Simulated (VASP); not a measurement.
# Nb2SnSe (P1) in VASP: relaxation of cell and atoms with PBE

Aim: the relaxation of cell and atoms of Nb2SnSe with PBE.

Everything below comes from runs of VASP 6.6.1. Logs are shortened: lines on timing, memory, paths and dates and some standing lists are left out, and cuts for length are marked.

## 1. Starting point

The typed cell holds 8 atoms: a = 3.439 Å, b = 6.842 Å, c = 7.745 Å, α = 88.48°, β = 91.89°, γ = 119.90°.

The cell was built by a generator and needn't be a form met in nature.

## 2. Relaxation of cell and atoms, PBE

The input, INCAR:

```
SYSTEM = Nb2SnSe
ALGO = Fast ; EDIFF = 1E-5
EDIFFG = -0.03 ; ENCUT = 520
GGA = PE ; IBRION = 2
ISIF = 3 ; ISMEAR = 0
ISYM = 0 ; KPAR = 4
LASPH = .True. ; LCHARG = .False.
LREAL = Auto ; LWAVE = .False.
NELM = 80 ; NSW = 110
PREC = Normal ; SIGMA = 0.15
```

The input, KPOINTS:

```
k-points
0
Gamma
  8 8 3
  0 0 0
```

The input, POSCAR:

```
Nb2SnSe
1.0
    3.4383793700      0.0082221700     -0.0562763500
   -3.4241391600      5.9229440500      0.0897814000
   -0.1294109500      0.0444830300      7.7436250400
Nb Sn Se
4 2 2
Direct
    0.6559797000      0.1461144200      0.7318044300
    0.5703610200      0.6460920000      0.7160086200
    0.6725996200      0.1645346800      0.2802566000
    0.6549267900      0.6507461700      0.2901268000
    0.9797654100      0.9872325800      0.9925446500
    0.0092113000      0.4888836900      0.0117511000
    0.3472490600      0.3111180100      0.4996282800
    0.2958630600      0.8131709800      0.4793153300
```

Potentials or basis: VASP PAW PBE potentials, release 64 (Nb_sv, Sn_d, Se).

Run with:

```
$ cat potpaw_PBE.64/Nb_sv/POTCAR potpaw_PBE.64/Sn_d/POTCAR potpaw_PBE.64/Se/POTCAR > POTCAR
$ mpirun -np 4 vasp_std > vasp.out
```

OUTCAR:

```text
SYSTEM = Nb2SnSe
   EDIFF = 1E-5
   EDIFFG = -0.03
   ENCUT = 520
   GGA = PE
   IBRION = 2
   ISIF = 3
   ISMEAR = 0
   ISYM = 0
   LASPH = .True.
   LREAL = Auto
   NELM = 80
   NSW = 110
   PREC = Normal

 ion  position               nearest neighbor table
   1  0.656  0.146  0.732-   7 2.57   5 2.73   7 2.77   8 2.79   5 2.89   6 2.99
   2  0.570  0.646  0.716-   8 2.53   7 2.65   6 2.87   8 2.87   5 2.97   6 3.15
   3  0.673  0.165  0.280-   7 2.55   8 2.58   7 2.60   6 2.82   5 3.00   5 3.02
   4  0.655  0.651  0.290-   8 2.38   8 2.55   7 2.57   6 2.86   6 3.00   5 3.03
   5  0.980  0.987  0.993-   1 2.73   1 2.89   2 2.97   3 3.00   3 3.02   4 3.03   6 3.38   6 3.39
                             6 3.46   6 3.49
   6  0.009  0.489  0.012-   3 2.82   4 2.86   2 2.87   1 2.99   4 3.00   2 3.15   5 3.38   5 3.39
                             5 3.46   5 3.49
   7  0.347  0.311  0.500-   3 2.55   1 2.57   4 2.57   3 2.60   2 2.65   1 2.77
   8  0.296  0.813  0.479-   4 2.38   2 2.53   4 2.55   3 2.58   1 2.79   2 2.87

IMPORTANT INFORMATION: All symmetrisations will be switched off!
NOSYMM: (Re-)initialisation of all symmetry stuff for point group C_1.

----------------------------------------------------------------------------------------

                                     Primitive cell

  volume of cell :     157.8711

  direct lattice vectors                    reciprocal lattice vectors
     3.438379370  0.008222170 -0.056276350     0.290496911  0.167881472  0.003890375
    -3.424139160  5.922944050  0.089781400    -0.000419157  0.168607424 -0.000975565
    -0.129410950  0.044483030  7.743625040     0.002116029 -0.000734805  0.129178068

  length of vectors
     3.438849709  6.842079794  7.744834065     0.335541024  0.168610767  0.129197488

  position of ions in fractional coordinates (direct lattice)
     0.655979700  0.146114420  0.731804430
     0.570361020  0.646092000  0.716008620
     0.672599620  0.164534680  0.280256600
     0.654926790  0.650746170  0.290126800
     0.979765410  0.987232580  0.992544650
     0.009211300  0.488883690  0.011751100
     0.347249060  0.311118010  0.499628280
     0.295863060  0.813170980  0.479315330

  ion indices of the primitive-cell ions
   primitive index   ion index
                 1           1
                 2           2
                 3           3
                 4           4
                 5           5
                 6           6
                 7           7
                 8           8

----------------------------------------------------------------------------------------

 KPOINTS: k-points

Automatic generation of k-mesh.
 Grid dimensions read from file:
 generate k-points for:    8    8    3

 Generating k-lattice:

  Cartesian coordinates                     Fractional coordinates (reciprocal lattice)
     0.036312114  0.020985184  0.000486297     0.125000000  0.000000000 -0.000000000
    -0.000052395  0.021075928 -0.000121946    -0.000000000  0.125000000 -0.000000000
     0.000705343 -0.000244935  0.043059356     0.000000000  0.000000000  0.333333333

  Length of vectors
     0.041942628  0.021076346  0.043065829

  Shift w.r.t. Gamma in fractional coordinates (k-lattice)
     0.000000000  0.000000000  0.000000000

 Subroutine IBZKPT returns following result:
 ===========================================

 Found     98 irreducible k-points:

 Following reciprocal coordinates:
            Coordinates               Weight
  0.000000  0.000000  0.000000      1.000000
  0.125000  0.000000 -0.000000      2.000000
  0.250000  0.000000 -0.000000      2.000000
  0.375000 -0.000000  0.000000      2.000000
  0.500000  0.000000 -0.000000      1.000000
 -0.000000  0.125000  0.000000      2.000000
[... 16 lines left out ...]
  0.125000  0.375000 -0.000000      2.000000
  0.250000  0.375000  0.000000      2.000000
 [... further k-points ...]
   k-points           NKPTS =     98   k-points in BZ     NKDIM =     98   number of bands    NBANDS=     55
   number of dos      NEDOS =    301   number of ions     NIONS =      8
   total plane-waves  NPLWV =  38400
   dimension x,y,z NGX =    20 NGY =   40 NGZ =   48
   dimension x,y,z NGXF=    40 NGYF=   80 NGZF=   96
   ions per type =               4   2   2
   NGX,Y,Z   is equivalent  to a cutoff of   9.67,  9.72, 10.30 a.u.
   NGXF,Y,Z  is equivalent  to a cutoff of  19.34, 19.44, 20.61 a.u.
 SYSTEM =  Nb2SnSe
   PREC   = normal    normal or accurate (medium, high low for compatibility)
   ISTART =      0    job   : 0-new  1-cont  2-samecut
   ICHARG =      2    charge: 1-file 2-atom 10-const
   ISPIN  =      1    spin polarized calculation?
   LNONCOLLINEAR =      F non collinear calculations
   LSORBIT =      F    spin-orbit coupling
   LASPH  =      T    aspherical Exc in radial PAW
   ENCUT  =  520.0 eV  38.22 Ry    6.18 a.u.   6.39 12.72 14.40*2*pi/ulx,y,z
   NELM   =     80;   NELMIN=  2; NELMDL= -5     # of ELM steps
   EDIFF  = 0.1E-04   stopping-criterion for ELM
   LREAL  =      T    real-space projection
   EDIFFG = -.3E-01   stopping-criterion for IOM
   NSW    =    110    number of steps for IOM
   IBRION =      2    ionic relax: 0-MD 1-quasi-New 2-CG
   NFREE  =      1    steps in history (QN), initial steepest desc. (CG)
   ISIF   =      3    stress and relaxation
   ISYM   =      0    0-nonsym 1-usesym 2-fastsym
   POTIM  = 0.5000    time-step for ionic-motion
   TEBEG  =    0.0;   TEEND  =   0.0 temperature during run
   PSTRESS=    0.0 pullay stress
   NELECT =      92.0000    total number of electrons
   NUPDOWN=      -1.0000    fix difference up-down
   EMIN   =  10.00;   EMAX   =-10.00  energy-range for DOS
   EFERMI =   0.00;   METHOD = LEGACY
   ISMEAR =     0;   SIGMA  =   0.15  broadening in eV -4-tet -1-fermi 0-gaus
   EFERMI_NEDOS =   21; number of points for ismear=-14 and -15
   IALGO  =     68    algorithm
   IMIX   =      4    mixing-type and parameters
     AMIX     =   0.40;   BMIX     =  1.00
     AMIX_MAG =   1.60;   BMIX_MAG =  1.00
  volume/ion in A,a.u.               =      19.73       133.17
  Fermi-wavevector in a.u.,A,eV,Ry     =   1.367424  2.584057 25.440837  1.869849
  Thomas-Fermi vector in A             =   2.493478
   LORBIT       =      0    0 simple, 1 ext, 2 COOP (PROOUT), +10 PAW based schemes
   GGA     = PE    functional components
   LHFCALC =     F    Hartree Fock is set to
   AEXX    =    0.0000 exact exchange contribution
   IVDW    =     0    specifies the selected vdW correction
   LEPSILON=     F    determine dielectric tensor
   LRPA    =     F    only Hartree local field effects (RPA)
 conjugate gradient relaxation of ions
 non-spin polarized calculation
 RMM-DIIS sequential band-by-band and
 Gauss-broadening in eV      SIGMA  =   0.15
  energy-cutoff  :      520.00
  volume of cell :      157.87
 maximum number of plane-waves:      4287
   NGX = 13   NGY = 25   NGZ = 29

--------------------------------------- Ionic step        1  -------------------------------------------

 number of electron      91.9999984 magnetization

 Free energy of the ion-electron system (eV)
  ---------------------------------------------------
  ext. energy  EPLUGINS =         0.00000000
  ---------------------------------------------------
  free energy    TOTEN  =       -57.14079845 eV

  energy without entropy =      -57.06871962  energy(sigma->0) =      -57.10475903

------------------------ aborting loop because EDIFF is reached ----------------------------------------

  FORCE on cell =-STRESS in cart. coord.  units (eV):
  Direction    XX          YY          ZZ          XY          YZ          ZX
  --------------------------------------------------------------------------------------
  -------------------------------------------------------------------------------------
  Total        0.2582568     -1.2231794      2.1638862     -0.4074304     -1.0634051      5.3559111
  in kB        2.6209556    -12.4136109     21.9605081     -4.1348660    -10.7921190     54.3552298
  external PRESSURE =       4.0559510 kB  Pullay stress =       0.0000000 kB
[... 29 lines left out ...]
--------------------------------------- Ionic step        2  -------------------------------------------

 number of electron      92.0000004 magnetization

------------------------ aborting loop EDIFF was not reached (unconverged)  ----------------------------

  FORCE on cell =-STRESS in cart. coord.  units (eV):
  Direction    XX          YY          ZZ          XY          YZ          ZX
  --------------------------------------------------------------------------------------
  -------------------------------------------------------------------------------------
  Total       -3.3211817     -2.4564223     -2.6280263     -0.8049376      0.1106487     -3.5819941
  in kB      -33.5024344    -24.7791707    -26.5102263     -8.1198113      1.1161688    -36.1333811
  external PRESSURE =     -28.2639438 kB  Pullay stress =       0.0000000 kB
[... 65 lines left out ...]
  FREE ENERGIE OF THE ION-ELECTRON SYSTEM (eV)
  ---------------------------------------------------
  free  energy   TOTEN  =       -57.7240166909 eV

  energy  without entropy=      -57.6464497674  energy(sigma->0) =      -57.68523323

[... ionic steps 4 to 23 ...]

--------------------------------------- Ionic step       24  -------------------------------------------

 number of electron      92.0000004 magnetization

------------------------ aborting loop because EDIFF is reached ----------------------------------------
[... 79 lines left out ...]
--------------------------------------- Ionic step       26  -------------------------------------------

 number of electron      92.0000008 magnetization

 Free energy of the ion-electron system (eV)
  ---------------------------------------------------
  ext. energy  EPLUGINS =         0.00000000
  ---------------------------------------------------
  free energy    TOTEN  =       -58.00866029 eV

  energy without entropy =      -57.93234233  energy(sigma->0) =      -57.97050131

 E-fermi :  10.4044     XC(G=0): -11.7405

 val. band max:       10.4009860602   @ k =  -0.2500   0.2500   0.3333
 cond. band min:      10.4046882052   @ k =   0.0000   0.0000   0.3333
 fundamental gap:      0.0037021450
 Fermi energy:        10.4043649236

 k-point     1 :       0.0000    0.0000    0.0000
  band No.  band energies     occupation
      1     -44.8831      2.00000
      2     -44.8771      2.00000
      3     -44.8550      2.00000
      4     -44.8496      2.00000
      5     -21.1789      2.00000
      6     -21.1081      2.00000
[... 1381 lines left out ...]
     54      12.5075      0.00000
     55      12.9074      0.00000

 [... further k-points ...]

------------------------ aborting loop because EDIFF is reached ----------------------------------------

  FORCE on cell =-STRESS in cart. coord.  units (eV):
  Direction    XX          YY          ZZ          XY          YZ          ZX
  --------------------------------------------------------------------------------------
  -------------------------------------------------------------------------------------
  Total       -0.1928440     -0.1781371     -0.2190232     -0.0096210     -0.0123425     -0.0135830
  in kB       -1.9996604     -1.8471601     -2.2711212     -0.0997636     -0.1279834     -0.1408469
  external PRESSURE =      -2.0393139 kB  Pullay stress =       0.0000000 kB
[... 23 lines left out ...]
  FREE ENERGIE OF THE ION-ELECTRON SYSTEM (eV)
  ---------------------------------------------------
  free  energy   TOTEN  =       -58.0086602882 eV

  energy  without entropy=      -57.9323423320  energy(sigma->0) =      -57.97050131

 reached required accuracy - stopping structural energy minimisation
```

It took 49 min on 4 MPI ranks of AMD EPYC 9R45 (Zen 5), shared host; peak memory 0.55 GiB.

Results:

```yaml
Free_energy: -58.0087 eV
Relaxed_volume: 19.31 Å³/atom
Relaxed_cell: a = 3.376 Å, b = 6.772 Å, c = 7.796 Å, α = 89.99°, β = 90.00°, γ = 119.88°
Space_group_after_relaxing_to_0.05_Å: P-6m2 (No. 187)
Energy_gained_by_relaxing: 108.5 meV/atom
Ionic_steps: 26
Pressure_after_relaxing: -0.2 GPa
Largest_force_after_relaxing: 0.024 eV/Å
Band_gap_on_the_k_mesh: none (metal or under the smearing width)
```

Forces on the atoms (eV/Å):
```
Nb   0.003 -0.004  0.012
Nb   0.017  0.004 -0.007
Nb   0.010 -0.002  0.004
Nb   0.006 -0.008  0.015
Sn   0.001 -0.006  0.000
Sn  -0.019  0.013  0.004
Se  -0.013  0.001 -0.010
Se  -0.004  0.001 -0.018
```

The path:
```csv
step,energy change (eV),largest force (eV/Å),pressure (GPa),volume (Å³)
1,0.0000,2.5515,0.41,157.87
2,-0.5675,0.9706,-2.83,158.83
3,-0.5832,1.0299,-2.72,158.75
4,-0.7381,0.8436,3.05,151.54
5,-0.7436,0.9158,2.18,152.50
6,-0.8226,0.3253,-0.34,154.68
7,-0.8261,0.3860,-0.20,154.54
8,-0.8516,0.1790,-0.17,154.37
9,-0.8540,0.1925,-0.15,154.32
10,-0.8608,0.0882,0.29,153.87
11,-0.8612,0.0925,0.34,153.80
12,-0.8613,0.1107,0.50,153.66
13,-0.8614,0.0993,0.39,153.73
14,-0.8638,0.1066,-0.34,154.59
15,-0.8639,0.0958,-0.22,154.44
16,-0.8656,0.0951,0.00,154.21
17,-0.8658,0.0954,0.07,154.16
18,-0.8669,0.0632,0.01,154.27
19,-0.8672,0.0459,-0.03,154.31
20,-0.8673,0.0502,-0.08,154.41
21,-0.8673,0.0558,-0.08,154.36
22,-0.8678,0.0366,0.09,154.19
23,-0.8679,0.0378,0.05,154.21
24,-0.8679,0.0359,0.07,154.19
25,-0.8679,0.0391,0.12,154.20
26,-0.8679,0.0238,-0.20,154.51
```

Final structure:
```yaml
crystal:
  lattice:
    - [3.37558, 0.00001, 0.00077]
    - [-3.37408, 5.87137, -0.00003]
    - [-0.00135, 0.00010, 7.79602]
  atoms:
    - { symbol: Nb, position: [0.64865, 0.15106, 0.72463] }
    - { symbol: Nb, position: [0.64713, 0.65082, 0.72503] }
    - { symbol: Nb, position: [0.64823, 0.15091, 0.27562] }
    - { symbol: Nb, position: [0.64789, 0.65126, 0.27535] }
    - { symbol: Sn, position: [0.98167, 0.98383, 0.00012] }
    - { symbol: Sn, position: [0.98102, 0.48322, 0.00017] }
    - { symbol: Se, position: [0.31626, 0.31851, 0.50012] }
    - { symbol: Se, position: [0.31511, 0.81828, 0.50040] }
```

Levels at points of the mesh, in eV from the Fermi level:
```tsv
k point	band 42	band 43	band 44	band 45	band 46	band 47	band 48	band 49	band 50	band 51
(0.00, 0.00, 0.00)	-1.96	-0.49	-0.45	-0.03	0.01	0.22	0.45	0.93	1.05	1.07
(0.50, 0.00, 0.00)	-2.17	-1.95	-1.94	0.42	0.43	0.87	0.88	1.20	1.20	2.40
(0.00, 0.50, 0.00)	-1.67	-0.94	-0.93	0.15	0.16	0.46	0.46	0.63	0.63	1.00
(0.50, 0.50, 0.00)	-2.09	-1.16	-1.16	-0.28	-0.27	0.04	0.06	0.85	0.85	1.15
```

Refining the calculation:

There is a warning in the output of the VASP run above:

```
You have a (more or less) 'small supercell' and for smaller cells
it is recommended to use the reciprocal-space projection scheme!
The real-space optimization is not efficient for small cells and it
is also less accurate ...
Therefore, set LREAL=.FALSE. in the INCAR file.
```

LREAL = Auto evaluates the projectors on a real-space grid. That approximation is meant to save time in large cells, and LREAL = .FALSE. avoids its error.

The run was repeated with this line in the INCAR, and nothing else changed:

```
LREAL = .FALSE.
```

The warning no longer appears.

|  | first run | second run |
| --- | --- | --- |
| energy per atom, σ → 0 (eV) | -7.2463 | -7.2459 |
| relaxed volume per atom (Å³) | 19.31 | 19.29 |
| relaxed length of the first cell vector (Å) | 3.376 | 3.374 |
| relaxed length of the second cell vector (Å) | 6.772 | 6.769 |
| relaxed length of the third cell vector (Å) | 7.796 | 7.796 |

Here the values hardly move, which could only be known by checking.

Both runs used VASP 6.6.1, the later one in a build with local bug fixes. The second took 7.5 h on one core of an Intel Xeon Platinum 8375C, on a shared host.
